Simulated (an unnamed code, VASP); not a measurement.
# WSeS in two plane-wave programs, part 3 of 3

One calculation is typed for both programs; each brings its own data sets. How far apart do they land? The cell is taken from a series of runs on this material, whose earlier steps may have relaxed, scaled, displaced or heated it; both programs get it as it stands.

VASP 6.6.1 and the unnamed code.

So far: The structure; the unnamed code: zone-centre phonons, PBEsol, pair 1; VASP: zone-centre phonons, PBEsol, pair 1; Comparison.

### Step 5. VASP: zone-centre phonons, PBEsol, pair 2

Level of this step: PBEsol, no spin polarisation; plane waves and PAW (W, S, Se) (VASP).

Second derivatives magnify differences that forces hide, and they need a tight electronic threshold.

Input file INCAR:

```
SYSTEM = WSeS
PREC = Accurate
ENCUT = 600
EDIFF = 1E-08
NELM = 120
ISMEAR = 0
SIGMA = 0.01
LREAL = .FALSE.
ALGO = Normal
GGA = PS
NBANDS = 15
LASPH = .TRUE.
LORBIT = 11
LWAVE = .FALSE.
LCHARG = .FALSE.
ISIF = 2
LDIPOL = .TRUE.
IDIPOL = 3
DIPOL = 0.5 0.5 0.328
LVHAR = .TRUE.
IBRION = 8
GGA_COMPAT = .FALSE.
EFERMI = MIDGAP
NELMDL = -8
KPAR = 2
```

Input file POSCAR:

```
WSeS
1.0
    3.2711361428      0.0000000000      0.0000000000
   -1.6355680714      2.7773401950      0.0000000000
    0.0000000000      0.0000000000     30.4000000000
W S Se
1 1 1
Direct
    0.3324601777      0.6649203554      0.3297429835
    0.6671627462      0.3343254923      0.3797921781
    0.6670437428      0.3340874856      0.2740174699
```

Input file KPOINTS:

```
Automatic mesh
0
Gamma
12 12 1
0 0 0
```

Potentials, in the order of the species: W, S and Se (PBE family, release 64).

On the command line:

```bash
> mpirun -np 2 vasp_std
```

Numbers of over 12 decimals in the logs are rounded to 6 here.

The log of the run:

```text
[banner, memory and clock lines left out]
running    2 mpi-ranks, on    1 nodes
[...]
[... a notice as in an earlier step ...]

 LDA part: xc-table for (Slater+PW92), standard interpolation
 POSCAR, INCAR and KPOINTS ok, starting setup
[...]
entering main loop
       N       E                     dE             d eps       ncg     rms          rms(c)
DAV:   1     0.143715400144E+03    0.14372E+03   -0.59354E+03  1290   0.933E+02
DAV:   2    -0.688158514546E+01   -0.15060E+03   -0.14135E+03  2242   0.164E+02
DAV:   3    -0.251024678640E+02   -0.18221E+02   -0.18073E+02  1850   0.720E+01
DAV:   4    -0.254847694126E+02   -0.38230E+00   -0.38047E+00  1700   0.131E+01
[...]
DAV:  30    -0.242606674673E+02   -0.33923E-07    0.40933E-10  1415   0.693E-05    0.348E-05
DAV:  31    -0.242606674811E+02   -0.13814E-07    0.62692E-10  1373   0.330E-05    0.942E-06
DAV:  32    -0.242606674868E+02   -0.56697E-08    0.65008E-10  1282   0.219E-05
   1 F= -.24260667E+02 E0= -.24260667E+02  d E =0.000000E+00
[...]
RMM:  10    -0.691190390007E-01    0.21349E-06    0.25258E-09  2288   0.527E-05    0.680E-06
RMM:  11    -0.691190002582E-01    0.38743E-07    0.51648E-09  2405   0.389E-05    0.193E-06
RMM:  12    -0.691190083767E-01   -0.81185E-08    0.30437E-08  2237   0.344E-05    0.108E-06
 first order change of Fermi-energy  -0.11879E-02
 force on displaced ion       3 direction 2 :  -0.000  -9.234   0.280
 Linear response progress:
  Degree of freedom:   9/  9
       N       E                     dE             d eps       ncg     rms          rms(c)
RMM:   1    -0.146477725085E+00   -0.14648E+00    0.71724E-02  3669   0.199E+00
RMM:   2    -0.127323565177E+00    0.19154E-01   -0.11965E-02  2250   0.689E-01    0.321E-01
RMM:   3    -0.122884333117E+00    0.44392E-02   -0.13554E-02  2293   0.412E-01    0.229E-01
RMM:   4    -0.122074771867E+00    0.80956E-03   -0.83465E-04  2115   0.143E-01    0.155E-01
[...]
RMM:  25    -0.122649927803E+00   -0.13951E-07   -0.32872E-10  2067   0.328E-05    0.373E-07
RMM:  26    -0.122649945697E+00   -0.17893E-07   -0.16254E-09  2116   0.328E-05    0.131E-07
RMM:  27    -0.122649948428E+00   -0.27317E-08    0.30426E-10  1841   0.326E-05    0.826E-08
 first order change of Fermi-energy  -0.15310E+01
 force on displaced ion       3 direction 3 :  -0.000   0.280 -18.543
 Linear response finished
```

From OUTCAR (step 5):

```text
  Total       -1.6028634     -0.4337127     -0.0783633      0.0000000     -0.0001975      0.0000000
  in kB       -9.2983482     -2.5160047     -0.4545921      0.0000000     -0.0011457      0.0000000
  external PRESSURE =      -4.0896484 kB  Pullay stress =       0.0000000 kB

 POSITION                                       TOTAL-FORCE (eV/Angst)
 -----------------------------------------------------------------------------------
      0.00000      1.84671     10.02419        -0.000000     -0.001058      0.012098
      1.63557      0.92854     11.54568         0.000000      0.000493     -0.028915
      1.63557      0.92787      8.33013         0.000000      0.000565      0.016817
 -----------------------------------------------------------------------------------
    total drift:                               -0.000000      0.000340     -0.000037

[... 2 further parts left out ...]
```

### Step 6. The unnamed code: zone-centre phonons, PBEsol, pair 2

The same cell, functional and mesh now go to the unnamed code, which takes its cutoff from its data sets.

The cell is taken from a series of runs on this material, whose earlier steps may have relaxed, scaled, displaced or heated it; both programs get it as it stands.

Input file input.yaml:

```yaml
crystal:
  lattice:
    - [3.2711361428, 0.0, 0.0]
    - [-1.6355680714, 2.777340195, 0.0]
    - [0.0, 0.0, 30.4]
  atoms:
    - { symbol: W, position: [0.3324601777, 0.6649203554, 0.3297429835] }
    - { symbol: S, position: [0.6671627462, 0.3343254923, 0.3797921781] }
    - { symbol: Se, position: [0.6670437428, 0.3340874856, 0.2740174699] }
  periodic: [true, true, false]
kpoints:
  mp_grid: { grid: [12, 12, 1] }
hamiltonian:
  xc: pbesol
  pseudopotentials: { kind: paw, paw: { folder: soft_1 }, xc_functional: pbe }
scf:
  occupations: { method: fixed }
output:
  eigenvalues: true
phonons:
  method: dfpt
```

On the command line:

```bash
> dft run input.yaml --threads 4 --pin off --max-ram 16384MiB --backend cpu --events-out ev --progress --plain --runs-dir out
```

The log of the run:

```text
zone centre: on kpoints.mp_grid the ground state, and the responses unless they are solved on pairs of k-points, stand on 43 of the mesh's 144 k-points, reduced under 2 symmetry operations, with k and −k counted as one. Each operation leaves every solved displacement unchanged or reverses it
[...]
Crystal: 3 atoms, lattice volume = 276.186 Å³
[...]
k-point 2: bands = [... 14 lower, -8.1074, -7.3408, -6.8357, -5.7854, -3.1791, -2.7953, -2.6856, -1.8775]
  k-point 42: bands = [... 14 lower, -8.9249, -8.7934, -7.3702, -5.9713, -3.2620, -2.6013, -2.1386, -0.5971]
[...]
ASR residual: 1.954e-4 → 0.000e0 eV/Å²; symmetrization residual: 1.143e-5 eV/Å²
  ASR residual per site (eV/Å²): 1.49e-4 1.64e-4 1.95e-4
  Γ frequencies (cm⁻¹): 0.00 0.00 0.00 200.31 202.31 279.56 325.29 329.45 414.94
[...]
[key lines of the parts left out:]
SCF converged after 12 iterations
Free energy (F): -16568.872157 eV
Fermi energy:    -5.502052 eV
```

Wall time 95 s (4 threads of Arm Neoverse V1, shared host); peak memory 1.3 GiB.

### Step 7. Comparison

What differs besides the data sets and the points named for the pairs above, as far as they apply: the data sets hold 36 valence electrons in the unnamed code (on its PAW soft_1 files) and 18 in VASP. Total energies have different zeros and are not compared.

Compared:

```
                              quantity  unnamed  VASP  difference
frequency 1 of the sorted lists (cm⁻¹)     0.0  -26.5       +26.5
```

That frequency is where the two lists differ most. Here are all the zone-centre modes by rising frequency (cm⁻¹; imaginary ones negative). Three are rigid translations and should lie at zero:

```
program                                                      modes
 unnamed   0.0, 0.0, 0.0, 200.3, 202.3, 279.6, 325.3, 329.4, 414.9
   VASP  -26.5, 0.0, 0.0, 201.1, 203.1, 283.6, 327.0, 331.2, 435.2
```

Not compared: the zone-centre modes one by one (VASP has an acoustic mode far from zero). Where the cell holds vacuum, a pressure given here is an average over it and none of the material.

### Step 8. Outcome

| Property | Result |
| --- | --- |
| difference in frequency 1 of the sorted lists (zone-centre phonons, PBEsol, pair 1) | 27 cm⁻¹ |
| difference in frequency 1 of the sorted lists (zone-centre phonons, PBEsol, pair 2) | 27 cm⁻¹ |

**Reading.** The difference in frequency 1 of the sorted lists is 27 cm⁻¹ (zone-centre phonons, PBEsol, pair 1). The data sets hold unlike numbers of valence electrons (36 in the unnamed code and 18 in VASP), so part of the differences may come from the potentials. What causes the difference of the zone-centre phonons, PBEsol, pair 1 pair stays open here. What causes the difference of the zone-centre phonons, PBEsol, pair 2 pair stays open here. 1 further pair of this series is not shown here. How closely two codes agree says nothing of how well the functional describes the real material.

### Rerun: the dipole correction in a response run

The input of VASP's phonon run in step 5 combines linear response (IBRION = 8) with the dipole correction (LDIPOL). VASP doesn't warn of that, but in this version the combination can spoil the modes that move atoms along the normal. The modes show it: a free slab can be moved in any direction at no cost, so three of them must be zero, yet only two lie within 10 cm⁻¹ of zero.

The rerun leaves the dipole correction out. Changes to INCAR:

```diff
-LDIPOL = .TRUE.
-IDIPOL = 3
-DIPOL = 0.5 0.5 0.328
-LVHAR = .TRUE.
-KPAR = 2
+KPAR = 8
```

KPAR shares the k points among the ranks. The runs side by side:

| run | LDIPOL |
| --- | --- |
| first run | on |
| rerun | off |
| finite displacements | on |

The modes in cm⁻¹, with imaginary ones negative and each column sorted, so that a row need not be the same vibration throughout:

| no. | first run | rerun | finite displacements | unnamed code, unchanged |
| --- | --- | --- | --- | --- |
| 1 | -26.5 | 0.0 | 0.0 | 0.0 |
| 2 | 0.0 | 0.0 | 0.0 | 0.0 |
| 3 | 0.0 | 0.0 | 0.0 | 0.0 |
| 4 | 201.1 | 201.1 | 201.1 | 200.3 |
| 5 | 203.1 | 203.1 | 203.1 | 202.3 |
| 6 | 283.6 | 281.6 | 281.5 | 279.6 |
| 7 | 327.0 | 327.1 | 327.0 | 325.3 |
| 8 | 331.2 | 331.2 | 331.2 | 329.4 |
| 9 | 435.2 | 417.8 | 417.7 | 414.9 |

Finite displacements (IBRION = 6) are an independent check, and do work with the dipole correction. Row by row, the rerun and that check differ by at most 0.1 cm⁻¹. The first run was on 2 MPI ranks of Intel Xeon 6975P-C (Granite Rapids), shared host. The new runs used another build of VASP 6.6.1, on 8 MPI ranks of AMD EPYC (Zen 4) in a virtual machine, shared host.

Other runs of this study shared this setting, and were rerun too (modes are numbered from the lowest):

| run | quantity | first | rerun |
| --- | --- | --- | --- |
| PBEsol phonon run, first cell vector 3.239 Å | mode 1 (cm⁻¹) | -26.5 | 0.0 |
|  | mode 9 (cm⁻¹) | 435.2 | 417.7 |

Row by row, the first run and the rerun differ most at no. 1 (-26.5 against 0.0 cm⁻¹) and no. 9 (435.2 against 417.8 cm⁻¹). Row by row, the rerun and the unnamed code differ by at most 2.9 cm⁻¹. These values supersede the first ones. Other numbers and conclusions above still rest on the first settings, and may be off too.

[Lines on the potential files, build, host, timing and source positions are cut from VASP's logs without a mark.]

[Logs are printed without paths, hosts, clocks, repeated set-up lines and the standing remarks that a program may print on its own settings, such as how far it seeks lower states.]

[Hosts, paths, dates, database ids (printed as entryN), source tags and the programs' standing remarks are cut or masked in the printed files.]

[VASP runs that did not converge can be left out without a line of their own.]
